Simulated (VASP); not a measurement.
## MgO: single point with LDA

The system is MgO.

```xyz
2
Lattice="2.0588 2.0588 0.0000 -2.0588 2.0588 0.0000 0.0000 2.0588 2.0921" Properties=species:S:1:pos:R:3 pbc="T T T"
Mg    0.0000    0.0000    0.0000
O     0.0000    2.0588    0.0000
```

This cell differs from its parent crystal: in-plane strain -0.01, then relaxed in part.

```
Program             : VASP 6.6.1
Task                : single point
Functional          : LDA
Potentials or basis : VASP PAW LDA potentials, release 64 (Mg_sv, O)
Cutoff              : 600 eV
k mesh              : 10 × 10 × 10
Occupations         : gaussian, width 0.01 eV
Spin                : no spin polarisation
```

The pressure is 3.0 GPa and the band gap on the k mesh is 5.18 eV, direct.

Stress tensor (GPa, compression positive):
```
4.39 0.00 0.00
0.00 4.39 0.00
0.00 0.00 0.35
```

Levels at points of the mesh, in eV from the valence-band top:
```csv
k point,band 5,band 6,band 7,band 8,band 9,band 10,band 11,band 12
"(0.00, 0.00, 0.00)",-17.29,-0.03,-0.03,0.00,5.18,15.67,15.85,15.85
"(0.50, 0.00, 0.00)",-15.76,-4.94,-0.77,-0.73,8.04,12.99,16.34,16.71
"(0.50, 0.50, 0.00)",-15.51,-4.34,-1.53,-1.43,8.86,10.30,13.50,19.19
"(0.00, 0.00, 0.50)",-15.56,-4.40,-1.41,-1.41,9.03,10.34,13.28,19.54
```

Run time: 26 s on 1 thread of AMD EPYC 7R43 64-Core Processor (Zen 3), on a shared host, peak memory 0.1 GiB.

Caveat: the cell differs from its parent crystal (in-plane strain -0.01, then relaxed in part); the cutoff is under 1.25 times the usual one of these potentials, so pressure, stress and relaxed cells hold a basis-set (Pulay) error.

A closer look at the VASP input:

A setting needs another look in the VASP run above. ENCUT = 600 eV leaves little margin over the default cutoff (ENMAX) of the Mg_sv potential. An incomplete basis shows most in the stress, where it acts as a false pressure (Pulay stress), and so also in a relaxed cell. The usual choice for stresses is about 1.3 times the largest ENMAX.

So the calculation was run again with this line in the INCAR, all else as before:

```
ENCUT = 650
```

|  | first run | second run |
| --- | --- | --- |
| pressure (GPa) | 3.04 | 2.65 |
| gap on the k mesh (eV) | 5.18 | 5.18 |

With the change the pressure falls by 0.39 GPa. As far as this setting goes, the second run's values are the better ones. The other settings and the input cell are as before, and weren't tested.

Both runs used VASP 6.6.1, the later one in a build with local bug fixes that don't change this comparison. The second took 12 s on one core of an Intel Xeon 6975P-C, on a shared host.

The run was launched with:

```sh
cat potpaw_LDA.64/Mg_sv/POTCAR potpaw_LDA.64/O/POTCAR > POTCAR
mpirun -np 1 vasp_std > vasp.out
```
